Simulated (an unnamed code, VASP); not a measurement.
# WSe2: VASP beside the unnamed code

One calculation is typed for both programs; each brings its own data sets. How far apart do they land? The cell is taken from a series of runs on this material, whose earlier steps may have relaxed, scaled, displaced or heated it; both programs get it as it stands.

Program: the unnamed code. Level of theory: plane waves, with VASP 6.6.1 beside it; G0W0 gap at PBE0 form with 90 % exact exchange. Results are calculated unless marked as measured.

### 1. Starting point

It takes space group P6_3/mmc (No. 194, hexagonal). Conventional cell: a = 3.290 Å, b = 3.290 Å, c = 12.970 Å, α = 90.00°, β = 90.00°, γ = 120.00°. Nearest to W lie 6 Se at 2.53 Å. Se has 3 W at 2.53 Å nearest. Farther neighbours and most contacts between anions are not listed.

### 2. The unnamed code: G0W0 gap, PBE0 form with 90 % exact exchange

The unnamed code runs on its PAW soft_1 files.

Quasiparticle shifts depend on high empty states and on the cores, so they are the hardest test of two PAW sets.

input.yaml

```yaml
crystal:
  lattice:
    - [3.29, 0.0, 0.0]
    - [-1.645, 2.8492235785, 0.0]
    - [0.0, 0.0, 12.97]
  atoms:
    - { symbol: W, position: [0.3333333333, 0.6666666667, 0.25] }
    - { symbol: W, position: [0.6666666667, 0.3333333333, 0.75] }
    - { symbol: Se, position: [0.3333333333, 0.6666666667, 0.621] }
    - { symbol: Se, position: [0.6666666667, 0.3333333333, 0.121] }
    - { symbol: Se, position: [0.3333333333, 0.6666666667, 0.879] }
    - { symbol: Se, position: [0.6666666667, 0.3333333333, 0.379] }
kpoints:
  mp_grid: { grid: [6, 6, 2] }
hamiltonian:
  xc: { exchange: pbe, correlation: pbe, exx: { coeff: 0.9 } }
  pseudopotentials: { kind: paw, paw: { folder: soft_1 } }
scf:
  occupations: { method: fixed }
gw:
  n_empty_bands: 507
  ecut_chi: 150.0
  qp_bands: [v2, c2]
  qp_kpoints: band_edges
  screening: { model: contour_deformation }
```

Launch:

```bash
> dft run input.yaml --threads 3 --pin off --max-ram 92160MiB --backend cuda --events-out ev --progress --plain --runs-dir out --devices 1 --max-vram 13GiB
```

Numbers of over 12 decimals in the logs are rounded to 6 here.

The log of the run:

```text
GPUs: using 1 of 1 available (devices: 1).
Engine: dft, x86_64-unknown-linux-gnu
Pseudopotentials: kind: paw
Pseudopotential: W, paw, valence charge 14, recommended cutoff 420 eV (normal), soft_1/W.paw
Pseudopotential: Se, paw, valence charge 16, recommended cutoff 420 eV (normal), soft_1/Se.paw
Functional definition: unnamed
  parameter a_1 = 0.9
  exchange = (1 - a_1)*pbe_x + a_1*exact_x
  correlation = pbe_c
davidson cushion auto → on  (no smearing: the cushion is to keep the highest requested band from converging to the state above it; pin scf.eigensolver.cushion to override)
device memory: the entry about to start is reckoned to put 2.5 GiB on a device that reports 38.1 GiB free (of which the cap on the GPU budget leaves the run 13.0 GiB)
GPU FFT provider: cuFFT
GPU libraries: cuBLAS 13.8.2, cuFFT 12.4.0, cuSOLVER 12.3.4
Crystal: 6 atoms, lattice volume = 121.580 Å³
Basis set: ecut = 420 eV, 2419 PW (Γ)
Bands: 56, of which v1, the nominal top of the filled ones, is band 46 counted from 1 (45 counted from 0)
Symmetry: 24 space group operations
Space group: P63/mmc (ITA 194), of the structure as read, at distance tolerance 5.0e-5 Å
k-points: 14 of 72
Non-local potential: W, projectors of the file, l = 0: 3, l = 1: 2, l = 2: 2, l = 3: 1
Non-local potential: Se, projectors of the file, l = 0: 2, l = 1: 2, l = 2: 3, l = 3: 1
PAW form: soft (Blöchl's): semilocal exchange-correlation on the pseudo side does not see the compensation charge
PAW frozen core: W, regenerated for the run's functional, and the local potential with it (the file was generated under x = pbe(κ = 0.804, μ = 0.219515), c = pbe(β = 0.066725))
PAW frozen core: Se, regenerated for the run's functional, and the local potential with it (the file was generated under x = pbe(κ = 0.804, μ = 0.219515), c = pbe(β = 0.066725))
PAW one-centre angular grid: W, 590 points (default); XC on 64 Gauss nodes
PAW one-centre angular grid: Se, 590 points (default); XC on 64 Gauss nodes
Initial density: superposition of atomic densities (chi_scale 0.1, normalization cell, long waves kept (reshape's long-wave potential 0.04 eV rms))
Initial wavefunctions: pseudopotential atomic-orbital guess
GPU buffer pool allocated for 51840 grid points (all kernels)
GPU transforms: local potential and band sums: pruned to the plane-wave sphere, on 24×24×90
Functional: x = pbe(κ = 0.804, μ = 0.219515), c = pbe(β = 0.066725), warm-up for x = 0.1 pbe(κ = 0.804, μ = 0.219515) + 0.9 exact, c = pbe(β = 0.066725)
SCF iter   1: F=—  HF=-42652.316223 eV  |F-HF|=—  |Δ(HF+E_count)|=         —  Δρ=3.64e-2  dr2=3.65e0  ethr=1.00e-1  ⟨swp⟩=4.1  Hψ=2136  notcnv=0
preconditioner: auto → none  [insulator: Δε(μ)=0.963 eV  Ē_g=9.121 eV  n_scr=40 (ndim 8)  ℏωp=20.2 eV  f_vac=0.022]
SCF iter   2: F=—  HF=-42652.644567 eV  |F-HF|=—  |Δ(HF+E_count)|=   3.28e-1  Δρ=3.99e-2  dr2=7.41e0  ethr=3.97e-3  ⟨swp⟩=4.4  Hψ=2164  notcnv=0
SCF iter   3: F=—  HF=-42651.754556 eV  |F-HF|=—  |Δ(HF+E_count)|=   8.90e-1  Δρ=1.99e-2  dr2=1.65e0  ethr=3.97e-3  ⟨swp⟩=3.8  Hψ=1963  notcnv=0
iter 4 solved again at ethr=1.04e-4 eV; its pass at ethr=1.80e-3 eV (dr2=9.60e-2 eV) is discarded
SCF iter   4: F=—  HF=-42651.528900 eV  |F-HF|=—  |Δ(HF+E_count)|=   2.26e-1  Δρ=6.27e-3  dr2=9.59e-2  ethr=1.04e-4  ⟨swp⟩=2.9  Hψ=3528  notcnv=0
SCF iter   5: F=—  HF=-42651.516571 eV  |F-HF|=—  |Δ(HF+E_count)|=   1.23e-2  Δρ=1.47e-3  dr2=2.50e-3  ethr=1.04e-4  ⟨swp⟩=3.0  Hψ=1815  notcnv=0
SCF iter   6: F=—  HF=-42651.517051 eV  |F-HF|=—  |Δ(HF+E_count)|=   4.80e-4  Δρ=2.76e-4  dr2=4.94e-5  ethr=2.72e-6  ⟨swp⟩=4.0  Hψ=2443  notcnv=0
SCF iter   7: F=-42651.516959 eV  HF=-42651.516990 eV  |F-HF|=3.11e-5  |Δ(HF+E_count)|=   6.05e-5  Δρ=1.47e-4  dr2=1.10e-5  ethr=5.37e-8  ⟨swp⟩=3.2  Hψ=2266  notcnv=0
SCF 1 stopped early in 7 iterations: F = -42651.516959 eV  dr2 = 1.10e-5
  greatest PAW one-centre occupation: 1.000 electrons in one spin orbital (limit 2), on the Se atom at site 4 (counted from 0), in its partial waves of l = 2
device memory: the entry about to start is reckoned to put 3.2 GiB (of the 3.2 GiB reckoned in all, the device holds 0.1 GiB already) on a device that reports 38.0 GiB free (of which the cap on the GPU budget leaves the run 13.0 GiB)
GPU FFT provider: cuFFT
GPU libraries: cuBLAS 13.8.2, cuFFT 12.4.0, cuSOLVER 12.3.4
Initial density: handed on by an earlier stage of this run
Initial wavefunctions: those handed on with the density
GPU buffer pool allocated for 51840 grid points (all kernels)
GPU transforms: local potential and band sums: pruned to the plane-wave sphere, on 24×24×90
Functional: x = 0.1 pbe(κ = 0.804, μ = 0.219515) + 0.9 exact, c = pbe(β = 0.066725)
[...]
device memory: the entry about to start is reckoned to put 3.1 GiB on a device that reports 47.5 GiB free (of which the cap on the GPU budget leaves the run 13.0 GiB)
NSCF: frozen V_eff on 14 k-points
Exchange-term sweep: 0 of 14 (spin, k) points
Exchange-term sweep: 1 of 14 (spin, k) points
Exchange-term sweep: 2 of 14 (spin, k) points
Exchange-term sweep: 3 of 14 (spin, k) points
Exchange-term sweep: 4 of 14 (spin, k) points
Exchange-term sweep: 5 of 14 (spin, k) points
Exchange-term sweep: 6 of 14 (spin, k) points
Exchange-term sweep: 7 of 14 (spin, k) points
Exchange-term sweep: 8 of 14 (spin, k) points
Exchange-term sweep: 9 of 14 (spin, k) points
Exchange-term sweep: 10 of 14 (spin, k) points
Exchange-term sweep: 11 of 14 (spin, k) points
Exchange-term sweep: 12 of 14 (spin, k) points
Exchange-term sweep: 13 of 14 (spin, k) points
Exchange-term sweep: 14 of 14 (spin, k) points
G₀W₀ screening: q 1/14
[... further progress lines ...]
hybrid SCF converged: 4 outer / 19 inner (+7 warm-up), last move |dexx| = 1.05e-7 eV, tail = 5.71e-8 eV
Stability not checked: this state was not tested for a lower state beside it, because the functional holds exact exchange (a hybrid, or Hartree-Fock), whose exchange loop this test does not read (fock_operator; see scf.lower_state_search)
Free energy (F): -42662.941473 eV
Frozen-core exchange: fock
Harris-Foulkes:  -42662.941473 eV  (|F-HF|=1.12e-8)
Internal energy: -42662.941473 eV  (E = F + TS)
E sigma→0 (E₀):  -42662.941473 eV
Fermi energy:    10.080524 eV
--- Per-component energies (eV) ---
  E_band       = -2781.977777
  E_kinetic    = 1266.549896
  E_local      = -12144.007264  (includes V_loc(G=0)·N_el)
  E_nonlocal   = -1471.787327
  E_hartree    = 6245.604248
  E_xc         = -156.845700
  E_vxc        = -152.489612  (∫ρ·V_xc dr)
  E_exx        = -1416.616786  (= α·E_x^exact, valence–valence)
  E_paw        = -24955.061800  (= ΣΔE_a)
  E_vpaw       = 61.783161  (= ΣTr[D̂ρ^β])
  E_aug_tail   = -0.001233  (compensation charges beyond the density's cutoff)
  E_ewald      = -9994.845457
  E_core_change = -35.930049  (= ΣΔE_core)
  E_smearing   = -0.000000  (= −TS)
  E_closure    = 0.000000  (closes the sum)
  Σ components = -42662.941473   (vs F -42662.941473, Δ=-7.28e-12)
--- Band table (eV; the first three rows and the last of 14) ---
  k-point 0: bands = [... 42 lower, 7.9209, 7.9927, 8.4410, 10.0805, 17.7712, 17.7712, 17.8104, 17.8104]
  k-point 1: bands = [... 42 lower, 7.8759, 7.8759, 9.6593, 9.6593, 17.7853, 17.7853, 17.7853, 17.7853]
  k-point 2: bands = [... 42 lower, 7.1463, 8.0610, 8.4174, 9.1146, 16.4580, 17.1298, 17.2339, 17.3571]
  k-point 13: bands = [... 42 lower, 5.7970, 5.7970, 9.8634, 9.8634, 15.5597, 15.5597, 17.5254, 17.5254]
  guard bands above this table: 6 of the run's 56 bands. The solve was not asked for them (output.publish_guard_bands: true or output.eigenvalues: true publishes all)
--- G₀W₀: contour deformation, 6 samples at zero and on the imaginary axis and 1 off it, 72 q-points, 507 empty bands' worth ---
  eigenvalues of the whole cell's RPA ε∞ on this k-mesh (on a slab, of 1 + 4πα/V) = 3.6057, 5.8773, 5.8773; static W/v taken at q = 0 is 0.180890
  bands read: the sum over 553 bands ends inside a degenerate multiplet in 8 slots, whose members it reads at an even weight; the widest, k=0: bands 553 to 554 (counted from 1) at 1/2 each
  gw.qp_kpoints: band_edges: 10 of 14 stored k-points solved, in 1 pass; an edge of the gap read off the rows below is read off those points alone
    valence top: of the k-points left out ik 6 came nearest to being solved in a further pass, in band 46 (counted from 1, as in the quasiparticle table): it holds the edge there only if its correction is more favourable than any solved in that band by at least 1.646 eV; those differ by 0.535 eV
    conduction bottom: of the k-points left out ik 4 came nearest to being solved in a further pass, in band 47 (counted from 1, as in the quasiparticle table): it holds the edge there only if its correction is more favourable than any solved in that band by at least 0.482 eV; those differ by 0.402 eV
    ik  band        ε_KS         Σx   Σc(E_QP)       V_xc       Z   E_QP_lin       E_QP  E_QP is
     0    45      8.4410   -18.1064     0.6712   -19.4156  0.8521    10.4080    10.4214  root
     0    46     10.0805   -19.2759     0.3596   -20.5661  0.8567    11.7230    11.7303  root
     0    47     17.7712   -13.2473    -3.5451   -15.0732  0.8522    16.0650    16.0520  root
     0    48     17.7712   -13.2473    -3.5451   -15.0732  0.8522    16.0650    16.0520  root
     1    45      9.6593   -18.9750     0.5043   -20.2427  0.8570    11.4223    11.4313  root
     1    46      9.6593   -18.9750     0.5043   -20.2427  0.8570    11.4223    11.4313  root
     1    47     17.7853   -13.1476    -3.6527   -15.0422  0.8550    16.0401    16.0272  root
     1    48     17.7853   -13.1476    -3.6527   -15.0422  0.8550    16.0401    16.0272  root
     2    45      8.4174   -18.4741     0.7018   -19.7752  0.8513    10.4065    10.4204  root
     2    46      9.1146   -18.9249     0.5590   -20.2093  0.8545    10.9475    10.9580  root
     2    47     16.4580   -12.4698    -3.4794   -14.3426  0.8583    14.8614    14.8515  root
     2    48     17.1298   -13.3056    -3.5156   -15.1641  0.8535    15.4840    15.4727  root
     3    45      8.9666   -18.8731     0.6327   -20.1417  0.8546    10.8565    10.8680  root
     3    46      8.9666   -18.8731     0.6327   -20.1417  0.8546    10.8565    10.8680  root
     3    47     16.8158   -12.8137    -3.5350   -14.6953  0.8562    15.1732    15.1623  root
     3    48     16.8158   -12.8137    -3.5350   -14.6953  0.8562    15.1732    15.1623  root
     8    45      8.3308   -18.8834     0.7047   -20.1826  0.8504    10.3207    10.3347  root
     8    46      8.4101   -18.9707     0.6967   -20.2554  0.8518    10.3781    10.3915  root
     8    47     15.4358   -12.1509    -3.3055   -14.0370  0.8616    14.0233    14.0164  root
     8    48     16.6827   -13.2781    -3.5886   -15.2028  0.8531    15.0298    15.0187  root
     9    45      8.3837   -18.9453     0.6990   -20.2352  0.8512    10.3589    10.3725  root
     9    46      8.3837   -18.9453     0.6990   -20.2352  0.8512    10.3589    10.3725  root
     9    47     15.9884   -12.6213    -3.4214   -14.5222  0.8588    14.4763    14.4679  root
     9    48     15.9884   -12.6213    -3.4214   -14.5222  0.8588    14.4763    14.4679  root
[...]
12    45      9.6994   -17.5728     0.1743   -18.9277  0.8581    11.2228    11.2286  root
    12    46     10.0538   -18.1213     0.1047   -19.4706  0.8579    11.5028    11.5078  root
    12    47     15.5597   -14.9774    -3.3472   -16.9684  0.8515    14.2098    14.2035  root
    12    48     15.5597   -14.9774    -3.3472   -16.9684  0.8515    14.2098    14.2035  root
    13    45      9.8634   -17.8075     0.1391   -19.1602  0.8581    11.3498    11.3552  root
    13    46      9.8634   -17.8075     0.1391   -19.1602  0.8581    11.3498    11.3552  root
    13    47     15.5597   -14.9747    -3.3473   -16.9658  0.8515    14.2099    14.2036  root
    13    48     15.5597   -14.9747    -3.3473   -16.9658  0.8515    14.2099    14.2036  root
```

It took 97 s on 1 × NVIDIA H100 80GB HBM3 (shared by up to 6 runs) with 3 threads of AMD EPYC 7R13 (Zen 3), shared host; peak memory 2.4 GiB.

### Correction: the share of exact exchange, and the frequency grid

This part doesn't show the input or log of the run discussed here.

The two programs did not start from the same functional. The comparison was meant to have 90 % exact exchange, as the headings say and as the unnamed code was given, but the INCAR of VASP's G0W0 run has AEXX = 0.25. That is a valid input, so VASP had no reason to object, and the first comparison says nothing about the programs. The ground state, the empty bands and the GW step all have to be run again with the right share.

The frequency grid is coarse too. With NOMEGA = 64 and the range left to VASP, the grid reaches 247 eV, and near 10 eV its points lie 0.84 eV apart. Unless CSHIFT is set, fewer frequencies also mean a wider broadening of the response, and a wide broadening shifts the quasiparticle levels.

The cure is more frequencies, with the end of the grid's dense part (OMEGAMAX) set by hand. CSHIFT is fixed as well, or the broadening would change with every grid. After a fresh ground state and empty bands, the GW step runs with these changes:

```diff
-AEXX = 0.25
+AEXX = 0.9
-NOMEGA = 64
+NOMEGA = 384
+MAXMEM = 1400
+OMEGAMAX = 30
+CSHIFT = 0.2
```

MAXMEM only caps each rank's memory. Started by `mpirun -np 16 vasp_std`, it gives these band edges in OUTCAR:

```text
 k-point   1 :       0.0000    0.0000    0.0000
  band No.  KS-energies  QP-energies   sigma(KS)   V_xc(KS)     V^pw_x(r,r')   Z            occupation Imag(sigma)
    ...
     26       3.8721       5.5648     -15.0128     -16.9919     -15.6595       0.8553       2.0000       0.0055
    ...
 k-point   5 :       0.1667    0.1667    0.0000
  band No.  KS-energies  QP-energies   sigma(KS)   V_xc(KS)     V^pw_x(r,r')   Z            occupation Imag(sigma)
    ...
     27       9.3369       7.9592     -12.5450     -10.9420      -9.0859       0.8594       0.0000      -0.0272
```

One finer run alone wouldn't show convergence, so it is part of a series:

| run | NOMEGA | OMEGAMAX (eV) | CSHIFT (eV) | spacing near 10 eV (eV) | gap (eV) |
| --- | --- | --- | --- | --- | --- |
| first run | 64 | default | default | 0.84 | 1.672 |
| with AEXX mended | 64 | default | default | 2.13 | 2.436 |
| test | 192 | 30 | 0.4 | 0.30 | 2.400 |
| test | 192 | 30 | 0.2 | 0.30 | 2.392 |
| rerun | 384 | 30 | 0.2 | 0.15 | 2.394 |

Doubling the grid from 192 to 384 points moves the gap by 2 meV. Halving the broadening from 0.4 to 0.2 eV moves it by 7 meV. That leaves about 0.02 eV of doubt from the frequency integration. Differences are taken before rounding. The first run was on 16 MPI ranks of AMD EPYC 7R43 (Zen 3), shared host. The new runs used another build of VASP 6.6.1, on 16 MPI ranks of AMD EPYC (Zen 3) in a virtual machine, shared host.

The quasiparticle gap on this mesh is 2.39 eV, not 1.67 eV: the first set-up put it 0.72 eV (30 %) too low. Convergence in the bands, the response cutoff and the k mesh is a separate matter, which this test doesn't settle.

(Part 1 of 2 ends here.)

[Lines on the potential files, build, host, timing and source positions are cut from VASP's logs without a mark.]

[Logs are printed without paths, hosts, clocks, repeated set-up lines and the standing remarks that a program may print on its own settings, such as how far it seeks lower states.]

[Hosts, paths, dates, database ids (printed as entryN), source tags and the programs' standing remarks are cut or masked in the printed files.]
